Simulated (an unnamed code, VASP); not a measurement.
**SiGe in two plane-wave programs**

One calculation is typed for both programs; each brings its own data sets. How far apart do they land? The cell is taken from a series of runs on this material, whose earlier steps may have relaxed, scaled, displaced or heated it; both programs get it as it stands.

Program: the unnamed code. Level of theory: plane waves, with VASP 6.6.1 beside it; PBE. Results are calculated unless marked as measured.

## Step 1: The starting structure

The cell holds 2 atoms: 1 Si and 1 Ge. Its edges and angles: a = 3.941 Å, b = 3.882 Å, c = 24.900 Å, α = 90.0°, β = 90.0°, γ = 120.5°. Vacuum lies along c.

## Step 2: unnamed code: zone-centre phonons, PBE, pair 1

The unnamed code runs on its PAW soft_1 files.

Second derivatives magnify differences that forces hide, and they need a tight electronic threshold.

Contents of input.yaml:

```yaml
crystal:
  lattice:
    - [3.9412624906, 0.0, 0.0]
    - [-1.9706312453, 3.3449687711, 0.0]
    - [0.0, 0.0, 24.9]
  atoms:
    - { symbol: Si, position: [0.3323274735, 0.6646549471, 0.4136394627] }
    - { symbol: Ge, position: [0.6676725265, 0.3353450529, 0.3895733887] }
  periodic: [true, true, false]
kpoints:
  mp_grid: { grid: [12, 12, 1] }
hamiltonian:
  xc: pbe
  pseudopotentials: { kind: paw, paw: { folder: soft_1 } }
scf:
  occupations: { method: methfessel_paxton, width: 0.2 }
output:
  eigenvalues: true
phonons:
  method: dfpt
```

On the command line:

```sh
$ dft run input.yaml --threads 4 --pin off --max-ram 16384MiB --backend cpu --events-out ev --progress --plain --runs-dir out
```

Numbers of over 12 decimals in the logs are rounded to 6 here.

The program printed:

```text
zone centre: on kpoints.mp_grid the ground state, and the responses unless they are solved on pairs of k-points, stand on 43 of the mesh's 144 k-points, reduced under 2 symmetry operations, with k and −k counted as one. Each operation leaves every solved displacement unchanged or reverses it
Engine: dft, x86_64-unknown-linux-gnu
Pseudopotentials: kind: paw
Pseudopotential: Si, paw, valence charge 4, recommended cutoff 420 eV (normal), soft_1/Si.paw
Pseudopotential: Ge, paw, valence charge 14, recommended cutoff 420 eV (normal), soft_1/Ge.paw
Functional definition: PBE
  parameter kappa = 0.804
  parameter beta = 0.066725
  exchange = pbe_x(kappa = kappa, mu = beta*pi^2/3)
  correlation = pbe_c(beta = beta)
Crystal: 2 atoms, lattice volume = 328.267 Å³
Basis set: ecut = 420 eV, 6471 PW (Γ), exchange–correlation on 54×54×360 points (8 copies of the dense FFT grid, shifted against one another)
Bands: 13, of which v1, the nominal top of the filled ones, is band 9 counted from 1 (8 counted from 0)
Symmetry: 2 space group operations
k-points: 43 of 144 (time reversal used)
Non-local potential: Si, projectors of the file, l = 0: 2, l = 1: 2, l = 2: 1
Non-local potential: Ge, projectors of the file, l = 0: 2, l = 1: 2, l = 2: 3, l = 3: 1
PAW form: soft (Blöchl's): semilocal exchange-correlation on the pseudo side does not see the compensation charge
PAW one-centre angular grid: Si, 110 points (default); XC on 64 Gauss nodes
PAW one-centre angular grid: Ge, 590 points (default); XC on 64 Gauss nodes
Initial density: superposition of atomic densities (neutral atoms: chi_scale 0, normalization atom)
Initial wavefunctions: pseudopotential atomic-orbital guess
Functional: x = pbe(κ = 0.804, μ = 0.219515), c = pbe(β = 0.066725)
SCF iter   1: F=—  HF=-4929.830812 eV  |F-HF|=—  |Δ(HF+E_count)|=         —  Δρ=1.40e-2  dr2=7.37e-1  ethr=3.10e-3  ⟨swp⟩=9.6  Hψ=5010  notcnv=0
preconditioner: auto → LDOS  [metal: Δε(μ)=0.069 eV  Ē_g=8.904 eV  σ=0.200 eV  W_gap=0.29  n_scr=12 (ndim 8)  ℏωp=5.8 eV  f_vac=0.773  D(μ)=0.22/eV (n_scr^D=2)  β→1.0]
SCF iter   2: F=—  HF=-4929.659860 eV  |F-HF|=—  |Δ(HF+E_count)|=   1.71e-1  S|Δr|=    0.00e0  Δρ=4.07e-3  dr2=1.28e-1  ethr=3.10e-3  ⟨swp⟩=3.3  Hψ=1412  notcnv=0
SCF iter   3: F=—  HF=-4929.623393 eV  |F-HF|=—  |Δ(HF+E_count)|=   3.65e-2  S|Δr|=    0.00e0  Δρ=1.52e-3  dr2=3.68e-2  ethr=7.12e-4  ⟨swp⟩=2.9  Hψ=1330  notcnv=0
SCF iter   4: F=—  HF=-4929.617825 eV  |F-HF|=—  |Δ(HF+E_count)|=   5.57e-3  S|Δr|=    0.00e0  Δρ=4.23e-4  dr2=3.17e-3  ethr=2.05e-4  ⟨swp⟩=2.1  Hψ=872  notcnv=0
SCF iter   5: F=—  HF=-4929.617260 eV  |F-HF|=—  |Δ(HF+E_count)|=   5.65e-4  S|Δr|=    0.00e0  Δρ=1.10e-4  dr2=1.00e-4  ethr=1.76e-5  ⟨swp⟩=2.2  Hψ=706  notcnv=0
SCF iter   6: F=—  HF=-4929.617249 eV  |F-HF|=—  |Δ(HF+E_count)|=   1.06e-5  S|Δr|=    0.00e0  Δρ=2.40e-5  dr2=5.52e-6  ethr=5.57e-7  ⟨swp⟩=3.5  Hψ=1155  notcnv=0
SCF iter   7: F=—  HF=-4929.617248 eV  |F-HF|=—  |Δ(HF+E_count)|=   8.81e-7  S|Δr|=    0.00e0  Δρ=9.66e-6  dr2=3.06e-7  ethr=3.07e-8  ⟨swp⟩=2.4  Hψ=1049  notcnv=0
SCF iter   8: F=—  HF=-4929.617253 eV  |F-HF|=—  |Δ(HF+E_count)|=   4.48e-6  S|Δr|=    0.00e0  Δρ=1.75e-6  dr2=1.37e-8  ethr=1.70e-9  ⟨swp⟩=3.0  Hψ=1180  notcnv=0
SCF iter   9: F=—  HF=-4929.617253 eV  |F-HF|=—  |Δ(HF+E_count)|=   1.43e-8  S|Δr|=    0.00e0  Δρ=4.14e-7  dr2=6.27e-10  ethr=7.61e-11  ⟨swp⟩=3.4  Hψ=1117  notcnv=0
SCF iter  10: F=—  HF=-4929.617253 eV  |F-HF|=—  |Δ(HF+E_count)|=   3.54e-9  S|Δr|=    0.00e0  Δρ=5.87e-8  dr2=1.71e-11  ethr=3.48e-12  ⟨swp⟩=2.9  Hψ=837  notcnv=0
SCF iter  11: F=-4929.617253 eV  HF=-4929.617253 eV  |F-HF|=4.55e-12  |Δ(HF+E_count)|=  3.59e-10  S|Δr|=    0.00e0  Δρ=1.22e-8  dr2=3.56e-13  ethr=1.00e-12  ⟨swp⟩=12.8  Hψ=4206  notcnv=0
SCF 1 converged in 11 iterations: F = -4929.617253 eV  dr2 = 3.56e-13
  greatest PAW one-centre occupation: 0.998 electrons in one spin orbital (limit 2), on the Ge atom at site 1 (counted from 0), in its partial waves of l = 2
DFPT response loops at Γ: preconditioner auto → none (partly filled bands, converged f_vac=0.791); β = 0.50; Broyden in place of MSR1
SCF converged after 11 iterations
Stability not checked: this state was not tested for a lower state beside it, because cold or Methfessel-Paxton smearing, or corrected tetrahedra, fill the levels in a way that the test cannot read (fill_not_monotonic; see scf.lower_state_search)
Free energy (F): -4929.617253 eV
Harris-Foulkes:  -4929.617253 eV  (|F-HF|=4.55e-12)
Internal energy: -4929.615887 eV  (E = F + TS)
E sigma→0 (E₀):  -4929.616911 eV
Entropy (-TS):   -0.001366 eV (-0.683 meV/atom)
Fermi energy:    -4.524051 eV
Step filling:    the computed levels leave a gap of 0.0534 eV = 0.3 smearing widths at the electron count; against every level under it full and every level over it empty, smearing changes F+E_penalty+E_count by -0.901 meV and its σ→0 estimate by -0.560 meV
--- Per-component energies (eV) ---
  E_band       = -364.134608
  E_kinetic    = 131.014205
  E_local      = -14765.783998  (includes V_loc(G=0)·N_el)
  E_nonlocal   = 239.757493
  E_hartree    = 7216.209466
  E_xc         = -126.657301
  E_vxc        = -110.710403  (∫ρ·V_xc dr)
  E_paw        = -2523.490585  (= ΣΔE_a)
  E_vpaw       = -290.830908  (= ΣTr[D̂ρ^β])
  E_aug_tail   = 0.000057  (compensation charges beyond the density's cutoff)
  E_ewald      = 4899.334775
  E_smearing   = -0.001366  (= −TS)
  E_closure    = 0.000000  (closes the sum)
  Σ components = -4929.617253   (vs F -4929.617253, Δ=0.00e0)
--- Band table (eV; the first three rows and the last of 43) ---
  k-point 0: bands = [... 5 lower, -15.8570, -7.8434, -5.3542, -5.1780, -3.1180, -2.1438, -1.0026, -0.8759]
  k-point 1: bands = [... 5 lower, -15.7751, -7.8140, -5.9305, -5.5217, -2.5529, -2.0847, -0.8597, -0.6857]
  k-point 2: bands = [... 5 lower, -15.5311, -7.9858, -6.8803, -5.9030, -2.3902, -1.9887, -0.1579, 0.1045]
  k-point 42: bands = [... 5 lower, -13.8925, -11.1825, -8.1116, -5.6611, -3.4162, 0.1606, 0.4682, 0.8797]
--- Phonons (Γ-DFPT): 6 representative perturbations + reference, on 43 of 144 k-points (Σ response iterations 21) ---
  k mesh reduced under 2 symmetry operations, with k and −k counted as one. Each operation leaves every solved displacement unchanged or reverses it
  ASR residual: 3.041e-5 → 0.000e0 eV/Å²; symmetrization residual: 1.818e-6 eV/Å²
  ASR residual per site (eV/Å²): 3.04e-5 6.44e-6
  Γ frequencies (cm⁻¹): 0.00 0.00 0.00 200.89 425.94 430.14
  non-analytic LO–TO correction: not included (Born effective charges unavailable; polar crystals: no LO–TO splitting at Γ)
```

Run time: 18 s. Hardware: 4 threads of Intel Xeon 6975P-C (Granite Rapids), shared host; peak memory 1.1 GiB.

Reading the cycles: dr2 is the Hartree energy of the density residual (eV), the measure of convergence; HF is the Harris–Foulkes estimate of the energy, which meets the free energy F at convergence.

[end of part 1 of 3]

[Lines on the potential files, build, host, timing and source positions are cut from VASP's logs without a mark.]

[Logs are printed without paths, hosts, clocks, repeated set-up lines and the standing remarks that a program may print on its own settings, such as how far it seeks lower states.]

[Hosts, paths, dates, database ids (printed as entryN), source tags and the programs' standing remarks are cut or masked in the printed files.]

[VASP runs that did not converge can be left out without a line of their own.]
